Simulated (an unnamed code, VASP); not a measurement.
# Cross-check of HfO2 between VASP and the unnamed code, part 2 of 3

Aim: how closely do two programs agree when they are given the same cell, functional and k mesh? The cell is taken from a series of runs on this material, whose earlier steps may have relaxed, scaled, displaced or heated it; both programs get it as it stands.

VASP 6.6.1 and the unnamed code.

So far: Starting point; the unnamed code: zone-centre phonons, PBE, pair 1.

## (3) VASP: zone-centre phonons, PBE, pair 1

Level of this step: PBE; plane waves and PAW (Hf_pv, O) (VASP).

The same cell, functional and mesh now go to VASP, with its own data sets.

Lines of VASP's logs that name or quote its potential files are left out.

Contents of INCAR:

```
SYSTEM = HfO2
PREC = Accurate
ENCUT = 600
EDIFF = 1E-08
NELM = 120
ISMEAR = 0
SIGMA = 0.01
LREAL = .FALSE.
ALGO = Normal
GGA = PE
NBANDS = 17
LASPH = .TRUE.
LORBIT = 11
LWAVE = .FALSE.
LCHARG = .FALSE.
ISIF = 2
LDIPOL = .TRUE.
IDIPOL = 3
DIPOL = 0.5 0.5 0.353
LVHAR = .TRUE.
IBRION = 8
GGA_COMPAT = .FALSE.
EFERMI = MIDGAP
NELMDL = -8
KPAR = 2
```

Contents of POSCAR:

```
HfO2
1.0
    3.3499547768      0.0000000000      0.0000000000
   -1.6749773884      2.8166465420      0.0000000000
    0.0000000000      0.0000000000     28.3080000000
Hf O
1 2
Direct
    0.0000000000      0.0000000000      0.3532570298
    0.3344442167      0.6688884334      0.3867396751
    0.6655557833      0.3311115666      0.3197743845
```

Contents of KPOINTS:

```
Automatic mesh
0
Gamma
9 9 1
0 0 0
```

The projector-augmented-wave data sets are Hf_pv and O (PBE family, release 64).

Command:

```console
$ mpirun -np 2 vasp_std
```

Numbers of over 12 decimals in the logs are rounded to 6 here.

Output:

```text
[banner, memory and clock lines left out]
running    2 mpi-ranks, on    1 nodes
 distrk:  each k-point on    1 cores,    2 groups
 distr:  one band on    1 cores,    1 groups

 POSCAR found type information on POSCAR HfO
 POSCAR found :  2 types and       3 ions
 LDA part: xc-table for (Slater+PW92), standard interpolation
 POSCAR, INCAR and KPOINTS ok, starting setup
 FFT: planning ... GRIDC
 FFT: planning ... GRID_SOFT
 FFT: planning ... GRID
 WAVECAR not read
 entering main loop
       N       E                     dE             d eps       ncg     rms          rms(c)
DAV:   1     0.155042480578E+03    0.15504E+03   -0.10554E+04  1050   0.105E+03
DAV:   2    -0.116843000896E+02   -0.16673E+03   -0.15819E+03  1191   0.219E+02
DAV:   3    -0.350831483571E+02   -0.23399E+02   -0.23336E+02   971   0.871E+01
DAV:   4    -0.355451198868E+02   -0.46197E+00   -0.46071E+00  1282   0.135E+01
DAV:   5    -0.355509346752E+02   -0.58148E-02   -0.58098E-02  1107   0.141E+00
DAV:   6    -0.355510861466E+02   -0.15147E-03   -0.15144E-03  1257   0.221E-01
DAV:   7    -0.355510913007E+02   -0.51541E-05   -0.51539E-05  1163   0.381E-02
DAV:   8    -0.355510914969E+02   -0.19613E-06   -0.19617E-06  1268   0.755E-03    0.517E+01
DAV:   9    -0.300203047648E+02    0.55308E+01   -0.31420E+01   965   0.350E+01    0.451E+01
DAV:  10    -0.298409102896E+02    0.17939E+00   -0.19043E+00  1036   0.106E+01    0.233E+01
DAV:  11    -0.297961260324E+02    0.44784E-01   -0.31345E-01  1259   0.389E+00    0.381E+00
DAV:  12    -0.297864992189E+02    0.96268E-02   -0.31150E-02  1184   0.149E+00    0.229E+00
DAV:  13    -0.297854157123E+02    0.10835E-02   -0.36252E-03  1323   0.411E-01    0.236E-01
DAV:  14    -0.297854385344E+02   -0.22822E-04   -0.29371E-04  1065   0.121E-01    0.250E-01
[...]
DAV:  22    -0.297863564492E+02   -0.15591E-04   -0.41149E-07  1225   0.231E-03    0.179E-03
DAV:  23    -0.297863700411E+02   -0.13592E-04   -0.50800E-07  1125   0.212E-03    0.374E-04
DAV:  24    -0.297863718963E+02   -0.18552E-05   -0.21136E-08  1111   0.561E-04    0.260E-04
DAV:  25    -0.297863735011E+02   -0.16048E-05   -0.62332E-09   866   0.332E-04    0.148E-04
DAV:  26    -0.297863738683E+02   -0.36721E-06   -0.12127E-09   919   0.162E-04    0.105E-04
DAV:  27    -0.297863740186E+02   -0.15038E-06   -0.63585E-10   788   0.104E-04    0.163E-05
DAV:  28    -0.297863740449E+02   -0.26234E-07    0.51115E-11   865   0.513E-05    0.248E-05
DAV:  29    -0.297863740543E+02   -0.93878E-08    0.18505E-10   828   0.334E-05
   1 F= -.29786374E+02 E0= -.29786374E+02  d E =0.000000E+00
 Linear response reoptimize wavefunctions to high precision
DAV:   1    -0.297863740582E+02   -0.39306E-08    0.22595E-10   880   0.188E-05
DAV:   2    -0.297863740582E+02   -0.16371E-10    0.22677E-10   844   0.379E-06
 Linear response DOF=           6
 Linear response progress:
  Degree of freedom:   1/  6
       N       E                     dE             d eps       ncg     rms          rms(c)
RMM:   1    -0.225054679941E+00   -0.22505E+00    0.25191E+00  1033   0.100E+01
RMM:   2    -0.220217717844E+00    0.48370E-02   -0.30156E-02  1337   0.118E+00    0.861E-01
RMM:   3    -0.219354862337E+00    0.86286E-03   -0.10276E-03  1522   0.180E-01    0.482E-01
RMM:   4    -0.218568855153E+00    0.78601E-03   -0.20285E-04  1713   0.931E-02    0.190E-01
RMM:   5    -0.218196988918E+00    0.37187E-03   -0.23342E-05  1726   0.376E-02    0.173E-02
RMM:   6    -0.218218144506E+00   -0.21156E-04   -0.47129E-06  1774   0.124E-02    0.208E-02
RMM:   7    -0.218218554896E+00   -0.41039E-06    0.32351E-06  1877   0.401E-03    0.145E-02
RMM:   8    -0.218206726181E+00    0.11829E-04   -0.52101E-06  1735   0.234E-03    0.748E-04
RMM:   9    -0.218205232447E+00    0.14937E-05   -0.34787E-06  1922   0.695E-04    0.158E-04
RMM:  10    -0.218205421979E+00   -0.18953E-06   -0.13036E-06  1826   0.288E-04    0.685E-05
RMM:  11    -0.218205565473E+00   -0.14349E-06   -0.11634E-06  1948   0.173E-04    0.959E-05
RMM:  12    -0.218205617656E+00   -0.52183E-07   -0.11242E-06  1882   0.129E-04    0.313E-05
RMM:  13    -0.218205593882E+00    0.23774E-07   -0.66274E-07  1829   0.114E-04    0.247E-05
RMM:  14    -0.218205654744E+00   -0.60862E-07   -0.12394E-06  1759   0.107E-04    0.156E-05
RMM:  15    -0.218205647501E+00    0.72437E-08   -0.25735E-07  1691   0.103E-04    0.647E-07
[...]
RMM:  12    -0.216134804843E+00   -0.83953E-07   -0.11107E-06  1821   0.214E-04    0.408E-05
RMM:  13    -0.216134806382E+00   -0.15395E-08   -0.63448E-07  1698   0.221E-04    0.777E-06
RMM:  14    -0.216134813587E+00   -0.72052E-08   -0.38974E-07  1743   0.192E-04    0.942E-06
RMM:  15    -0.216134806400E+00    0.71872E-08   -0.32989E-07  1773   0.180E-04    0.361E-06
RMM:  16    -0.216134794922E+00    0.11478E-07   -0.23684E-07  1747   0.171E-04    0.472E-06
RMM:  17    -0.216134792248E+00    0.26745E-08   -0.75998E-08  1756   0.168E-04    0.134E-06
 first order change of Fermi-energy   0.73535E-03
 force on displaced ion       1 direction 2 :  -0.000  -5.998  -1.484
 Linear response progress:
  Degree of freedom:   3/  6
       N       E                     dE             d eps       ncg     rms          rms(c)
RMM:   1    -0.298723895668E+00   -0.29872E+00    0.17826E+00  1119   0.904E+00
[...]
RMM:  25    -0.286145884463E+00   -0.81342E-07    0.21958E-07  1711   0.107E-04    0.572E-07
RMM:  26    -0.286145899178E+00   -0.14714E-07    0.19526E-07  1732   0.106E-04    0.453E-07
RMM:  27    -0.286145901902E+00   -0.27243E-08    0.29459E-07  1675   0.105E-04    0.223E-07
RMM:  28    -0.286145906265E+00   -0.43633E-08    0.19060E-07  1666   0.105E-04    0.253E-07
RMM:  29    -0.286145906076E+00    0.18961E-09    0.29496E-07  1622   0.105E-04    0.217E-07
RMM:  30    -0.286145907030E+00   -0.95408E-09    0.18115E-07  1658   0.105E-04    0.211E-07
 first order change of Fermi-energy   0.18099E+00
 force on displaced ion       1 direction 3 :  -0.000  -1.319 -30.824
 Linear response progress:
  Degree of freedom:   4/  6
       N       E                     dE             d eps       ncg     rms          rms(c)
RMM:   1    -0.367751597366E+00   -0.36775E+00    0.29984E-01  3183   0.387E+00
RMM:   2    -0.360679051936E+00    0.70725E-02   -0.11910E-02  2330   0.691E-01    0.786E-01
RMM:   3    -0.362023905753E+00   -0.13449E-02   -0.10453E-03  2277   0.199E-01    0.472E-01
[... 10 lines left out ...]
RMM:  14    -0.363942401788E+00   -0.69754E-08    0.11230E-07  2632   0.944E-05    0.320E-06
RMM:  15    -0.363942398008E+00    0.37803E-08    0.31461E-07  2559   0.934E-05    0.764E-07
RMM:  16    -0.363942399461E+00   -0.14537E-08    0.36779E-08  2274   0.927E-05    0.735E-07
 first order change of Fermi-energy  -0.70533E-05
 force on displaced ion       2 direction 1 :  -7.764   0.016  -0.005
 Linear response progress:
  Degree of freedom:   5/  6
       N       E                     dE             d eps       ncg     rms          rms(c)
RMM:   1    -0.367372426583E+00   -0.36737E+00    0.30115E-01  1954   0.389E+00
RMM:   2    -0.360567285565E+00    0.68051E-02   -0.11926E-02  1430   0.694E-01    0.843E-01
RMM:   3    -0.361930198244E+00   -0.13629E-02   -0.10376E-03  1394   0.194E-01    0.500E-01
[... 3 lines left out ...]
RMM:   7    -0.363898243295E+00    0.13844E-04   -0.31765E-07  1459   0.411E-03    0.120E-02
RMM:   8    -0.363881668752E+00    0.16575E-04   -0.18720E-07  1550   0.269E-03    0.121E-03
RMM:   9    -0.363884383216E+00   -0.27145E-05   -0.25510E-08  1627   0.665E-04    0.716E-04
RMM:  10    -0.363887265053E+00   -0.28818E-05   -0.23031E-08  1602   0.394E-04    0.235E-04
RMM:  11    -0.363886603899E+00    0.66115E-06   -0.14021E-08  1575   0.258E-04    0.227E-04
RMM:  12    -0.363886635006E+00   -0.31107E-07   -0.36898E-08  1602   0.146E-04    0.381E-05
RMM:  13    -0.363886686920E+00   -0.51914E-07   -0.73645E-08  1634   0.148E-04    0.258E-05
RMM:  14    -0.363886723594E+00   -0.36674E-07   -0.99135E-08  1634   0.143E-04    0.100E-05
RMM:  15    -0.363886712333E+00    0.11261E-07   -0.96751E-08  1684   0.134E-04    0.243E-05
RMM:  16    -0.363886702599E+00    0.97342E-08   -0.88826E-08  1712   0.137E-04    0.198E-06
 first order change of Fermi-energy   0.38923E+00
 force on displaced ion       2 direction 2 :   0.000  -8.885  -0.574
 Linear response progress:
  Degree of freedom:   6/  6
       N       E                     dE             d eps       ncg     rms          rms(c)
RMM:   1    -0.397835784640E+00   -0.39784E+00    0.25573E-01  2040   0.386E+00
RMM:   2    -0.382941361070E+00    0.14894E-01   -0.10545E-02  1493   0.701E-01    0.679E-01
RMM:   3    -0.383555365341E+00   -0.61400E-03   -0.37409E-03  1457   0.316E-01    0.424E-01
RMM:   4    -0.384648944007E+00   -0.10936E-02   -0.15841E-03  1513   0.224E-01    0.114E-01
RMM:   5    -0.384685769130E+00   -0.36825E-04   -0.39657E-04  1468   0.106E-01    0.359E-02
RMM:   6    -0.384510019393E+00    0.17575E-03   -0.19887E-05  1540   0.238E-02    0.203E-02
RMM:   7    -0.384484456131E+00    0.25563E-04   -0.11809E-06  1563   0.774E-03    0.678E-03
RMM:   8    -0.384483796774E+00    0.65936E-06   -0.94493E-07  1487   0.486E-03    0.206E-03
RMM:   9    -0.384489180963E+00   -0.53842E-05   -0.37798E-07  1580   0.227E-03    0.776E-04
RMM:  10    -0.384496400868E+00   -0.72199E-05   -0.52717E-07  1540   0.237E-03    0.881E-04
RMM:  11    -0.384493409659E+00    0.29912E-05   -0.52686E-07  1681   0.196E-03    0.814E-04
RMM:  12    -0.384489484534E+00    0.39251E-05   -0.25226E-07  1651   0.153E-03    0.294E-04
RMM:  13    -0.384486904156E+00    0.25804E-05   -0.88505E-07  1676   0.773E-04    0.596E-04
RMM:  14    -0.384484697967E+00    0.22062E-05   -0.14247E-07  1690   0.426E-04    0.265E-04
[...]
RMM:  19    -0.384482059313E+00    0.92665E-07    0.10201E-08  1659   0.143E-04    0.855E-06
RMM:  20    -0.384482101669E+00   -0.42355E-07    0.50869E-09  1693   0.136E-04    0.850E-06
RMM:  21    -0.384482138732E+00   -0.37063E-07    0.59327E-08  1631   0.122E-04    0.788E-06
RMM:  22    -0.384482187852E+00   -0.49120E-07    0.50980E-08  1638   0.116E-04    0.479E-06
RMM:  23    -0.384482211346E+00   -0.23494E-07    0.57248E-08  1617   0.112E-04    0.192E-06
RMM:  24    -0.384482230885E+00   -0.19539E-07    0.15967E-08  1622   0.111E-04    0.801E-07
RMM:  25    -0.384482244627E+00   -0.13742E-07    0.27439E-08  1603   0.111E-04    0.777E-07
RMM:  26    -0.384482248523E+00   -0.38960E-08    0.25434E-08  1553   0.110E-04    0.197E-07
 first order change of Fermi-energy  -0.18624E+01
 force on displaced ion       2 direction 3 :  -0.000  -0.602 -12.946
 Linear response finished
```

OUTCAR, selected parts (step 3):

```text
ion  position               nearest neighbor table
   1  0.000  0.000  0.353-   3 2.11   2 2.11   3 2.14   3 2.14   2 2.14   2 2.14
   2  0.334  0.669  0.387-   1 2.11   1 2.14   1 2.14
   3  0.666  0.331  0.320-   1 2.11   1 2.14   1 2.14

  LATTYP: Found a base centered orthorhombic cell.
 ALAT       =     3.3499547768
 B/A-ratio  =     1.6816027258
 C/A-ratio  =     8.4502633277

 Subroutine GETGRP returns: Found  4 space group operations
 (whereof  2 operations were pure point group operations)

The static configuration has the point symmetry C_1h.
 The point group associated with its full space group is C_2h.

 Found     25 irreducible k-points:

   k-points           NKPTS =     25   k-points in BZ     NKDIM =     25   number of bands    NBANDS=     17

   dimension x,y,z NGX =    28 NGY =   28 NGZ =  240
   dimension x,y,z NGXF=    56 NGYF=   56 NGZF=  480

   ENCUT  =  600.0 eV  44.10 Ry    6.64 a.u.   6.69  6.55 56.54*2*pi/ulx,y,z

   NELECT =      22.0000    total number of electrons

 k-points in reciprocal lattice and weights: Automatic mesh
   0.00000000  0.00000000  0.00000000       0.012
   0.11111111  0.00000000  0.00000000       0.049
   0.22222222  0.00000000  0.00000000       0.049
   0.33333333  0.00000000  0.00000000       0.049
   0.44444444  0.00000000  0.00000000       0.049
   0.00000000  0.11111111  0.00000000       0.025
   0.11111111  0.11111111  0.00000000       0.049
   0.22222222  0.11111111  0.00000000       0.049
   0.33333333  0.11111111  0.00000000       0.049
[...]
0.00000000  0.44444444  0.00000000       0.025
   0.11111111  0.44444444  0.00000000       0.025

 dipolmoment           0.000000      0.000000      0.000000 electrons x Angstroem

 average (electrostatic) potential at core
       1 -47.2403       2 -79.4392       3 -79.4392

  Total       -3.4956470     -1.4333804     -0.4529318      0.0000000     -0.0223524      0.0000000
  in kB      -20.9680317     -8.5978839     -2.7168327      0.0000000     -0.1340768      0.0000000
  external PRESSURE =     -10.7609161 kB  Pullay stress =       0.0000000 kB

  energy-cutoff  :      600.00
  volume of cell :      267.10
      direct lattice vectors                 reciprocal lattice vectors
     3.349954777  0.000000000  0.000000000     0.298511492  0.177516061  0.000000000
    -1.674977388  2.816646542  0.000000000     0.000000000  0.355032122  0.000000000
     0.000000000  0.000000000 28.308000000     0.000000000  0.000000000  0.035325703

 POSITION                                       TOTAL-FORCE (eV/Angst)
 -----------------------------------------------------------------------------------
      0.00000      0.00000     10.00000         0.000000      0.000000      0.000000
      0.00000      1.88402     10.94783         0.000000     -0.011780     -0.193840
      1.67498      0.93262      9.05217         0.000000      0.011780      0.193840
 -----------------------------------------------------------------------------------
    total drift:                               -0.000000      0.000002     -0.000012

 Eigenvectors and eigenvalues of the dynamical matrix
 ----------------------------------------------------

   1 f  =   15.734569 THz    98.863215 2PiTHz  524.848740 cm-1    65.072921 meV
             X         Y         Z           dx          dy          dz
      0.000000  0.000000 10.000000     0.000000   -0.000000   -0.000000
      0.000000  1.884022 10.947827     0.000000   -0.181622   -0.683384
      1.674977  0.932624  9.052173    -0.000000    0.181622    0.683384

   2 f  =   14.975210 THz    94.092019 2PiTHz  499.519236 cm-1    61.932464 meV
             X         Y         Z           dx          dy          dz
      0.000000  0.000000 10.000000    -0.000000   -0.000000   -0.000000
      0.000000  1.884022 10.947827    -0.000000    0.683384   -0.181622
      1.674977  0.932624  9.052173     0.000000   -0.683384    0.181622

   3 f  =   14.337320 THz    90.084036 2PiTHz  478.241504 cm-1    59.294363 meV
             X         Y         Z           dx          dy          dz
      0.000000  0.000000 10.000000    -0.000000    0.000000    0.000000
      0.000000  1.884022 10.947827     0.707107    0.000000   -0.000000
      1.674977  0.932624  9.052173    -0.707107   -0.000000   -0.000000

   4 f  =   13.955967 THz    87.687924 2PiTHz  465.520936 cm-1    57.717214 meV
             X         Y         Z           dx          dy          dz
      0.000000  0.000000 10.000000    -0.000000   -0.038260   -0.471310
      0.000000  1.884022 10.947827     0.000000    0.064427    0.619718
      1.674977  0.932624  9.052173    -0.000000    0.064427    0.619718

   5 f  =    7.248319 THz    45.542531 2PiTHz  241.777894 cm-1    29.976625 meV
             X         Y         Z           dx          dy          dz
      0.000000  0.000000 10.000000    -0.000000    0.388473   -0.077314
      0.000000  1.884022 10.947827     0.000000   -0.647353    0.049892
      1.674977  0.932624  9.052173     0.000000   -0.647353    0.049892

   6 f  =    6.107389 THz    38.373855 2PiTHz  203.720559 cm-1    25.258119 meV
             X         Y         Z           dx          dy          dz
      0.000000  0.000000 10.000000    -0.389715   -0.000000   -0.000000
      0.000000  1.884022 10.947827     0.651200    0.000000   -0.000000
      1.674977  0.932624  9.052173     0.651200    0.000000   -0.000000

   7 f/i=    0.001263 THz     0.007934 2PiTHz    0.042118 cm-1     0.005222 meV
             X         Y         Z           dx          dy          dz
      0.000000  0.000000 10.000000     0.920936    0.000000    0.000000
      0.000000  1.884022 10.947827     0.275570    0.000000    0.000000
      1.674977  0.932624  9.052173     0.275570    0.000000    0.000000

   8 f/i=    0.004444 THz     0.027924 2PiTHz    0.148245 cm-1     0.018380 meV
             X         Y         Z           dx          dy          dz
      0.000000  0.000000 10.000000    -0.000000    0.920613    0.003699
      0.000000  1.884022 10.947827    -0.000000    0.276093    0.001122
      1.674977  0.932624  9.052173    -0.000000    0.276093    0.001122

   9 f/i=    1.333314 THz     8.377461 2PiTHz   44.474581 cm-1     5.514143 meV
             X         Y         Z           dx          dy          dz
      0.000000  0.000000 10.000000     0.000000    0.009785    0.878565
      0.000000  1.884022 10.947827     0.000000   -0.023568    0.336836
      1.674977  0.932624  9.052173     0.000000   -0.023568    0.336836

 ELASTIC MODULI CONTR FROM IONIC RELAXATION (kBar)
 Direction    XX          YY          ZZ          XY          YZ          ZX
 --------------------------------------------------------------------------------
 XX        -105.5732   -102.8157   -137.6609      0.0000     17.8340     -0.0000
 YY        -102.8157   -131.0109   -146.9238      0.0000    -48.8084     -0.0000
 ZZ        -137.6609   -146.9238   -184.8555      0.0000     -4.3010     -0.0000
 XY           0.0000      0.0000      0.0000     -1.1969     -0.0000     13.6209
 YZ          17.8340    -48.8084     -4.3010     -0.0000   -144.8279      0.0000
 ZX          -0.0000     -0.0000     -0.0000     13.6209      0.0000   -155.0031
 --------------------------------------------------------------------------------

 vacuum level on the upper side and lower side of the slab         1.369         1.369
```

The gap is read on the k-mesh alone, so it is an upper bound where the band edges lie off the mesh. Energies printed during the response cycles are not total energies of the cell. Harder data sets than Hf_pv exist (the GW ones), and pressures, volumes and forces can shift noticeably with them.

## (4) Comparison

Known differences besides the potentials themselves: fixed occupations in the unnamed code, narrow Gaussian smearing in VASP; the unnamed code cuts the interaction across the vacuum, VASP repeats the sheet with a dipole correction (LDIPOL); the data sets hold 38 valence electrons in the unnamed code (on its PAW soft_1 files) and 22 in VASP; the cutoff is 420 eV in the unnamed code and 600 eV in VASP. Total energies have different zeros and are not compared.

The two programs side by side:

```tsv
quantity	unnamed code	VASP	difference
frequency 1 of the sorted lists (cm⁻¹)	0.0	-44.5	+44.5
```

That frequency is where the two lists differ most. Here are all the zone-centre modes by rising frequency (cm⁻¹; imaginary ones negative). Three are rigid translations and should lie at zero:

```tsv
program	modes
unnamed code	0.0, 0.0, 0.0, 209.9, 247.1, 483.5, 504.4, 507.6, 525.9
VASP	-44.5, -0.1, 0.0, 203.7, 241.8, 465.5, 478.2, 499.5, 524.8
```

Not compared: the zone-centre modes one by one (VASP has an acoustic mode far from zero). Where the cell holds vacuum, a pressure given here is an average over it and none of the material.

## Rerun: the dipole correction in a response run

The input of VASP's phonon run in step 3 combines linear response (IBRION = 8) with the dipole correction (LDIPOL). VASP doesn't warn of that, but in this version the combination can spoil the modes that move atoms along the normal. The modes show it: a free slab can be moved in any direction at no cost, so three of them must be zero, yet only two lie within 10 cm⁻¹ of zero.

The rerun leaves the dipole correction out. Changes to INCAR:

```diff
-LDIPOL = .TRUE.
-IDIPOL = 3
-DIPOL = 0.5 0.5 0.353
-LVHAR = .TRUE.
-KPAR = 2
+KPAR = 8
```

KPAR shares the k points among the ranks. Before and after:

| run | LDIPOL |
| --- | --- |
| first run | on |
| rerun | off |
| finite displacements | on |

The modes in cm⁻¹, with imaginary ones negative and each column sorted, so that a row need not be the same vibration throughout:

| no. | first run | rerun | finite displacements | unnamed code, unchanged |
| --- | --- | --- | --- | --- |
| 1 | -44.5 | -0.2 | -0.1 | 0.0 |
| 2 | -0.1 | -0.1 | -0.1 | 0.0 |
| 3 | 0.0 | 0.0 | 0.0 | 0.0 |
| 4 | 203.7 | 203.7 | 204.0 | 209.9 |
| 5 | 241.8 | 242.4 | 242.7 | 247.1 |
| 6 | 465.5 | 478.2 | 478.4 | 483.5 |
| 7 | 478.2 | 499.5 | 500.0 | 504.4 |
| 8 | 499.5 | 502.1 | 508.4 | 507.6 |
| 9 | 524.8 | 523.7 | 524.0 | 525.9 |

Finite displacements (IBRION = 6) are an independent check, and do work with the dipole correction. Row by row, the rerun and that check differ by at most 6.4 cm⁻¹. Differences are taken before rounding. The first run was on 2 MPI ranks of Intel Xeon Platinum 8559C (Emerald Rapids), shared host. The new runs used another build of VASP 6.6.1, on 8 MPI ranks of AMD EPYC (Zen 4) in a virtual machine, shared host.

Row by row, the first run and the rerun differ most at no. 1 (-44.5 against -0.2 cm⁻¹), no. 6 (465.5 against 478.2 cm⁻¹) and no. 7 (478.2 against 499.5 cm⁻¹). Row by row, the rerun and the unnamed code differ most at no. 4 (203.7 against 209.9 cm⁻¹). The new values replace the first ones. The other numbers above are still those of the first settings.

(Continued in part 3 of 3.)

[Lines on the potential files, build, host, timing and source positions are cut from VASP's logs without a mark.]

[Logs are printed without paths, hosts, clocks, repeated set-up lines and the standing remarks that a program may print on its own settings, such as how far it seeks lower states.]

[Hosts, paths, dates, database ids (printed as entryN), source tags and the programs' standing remarks are cut or masked in the printed files.]

[VASP runs that did not converge can be left out without a line of their own.]
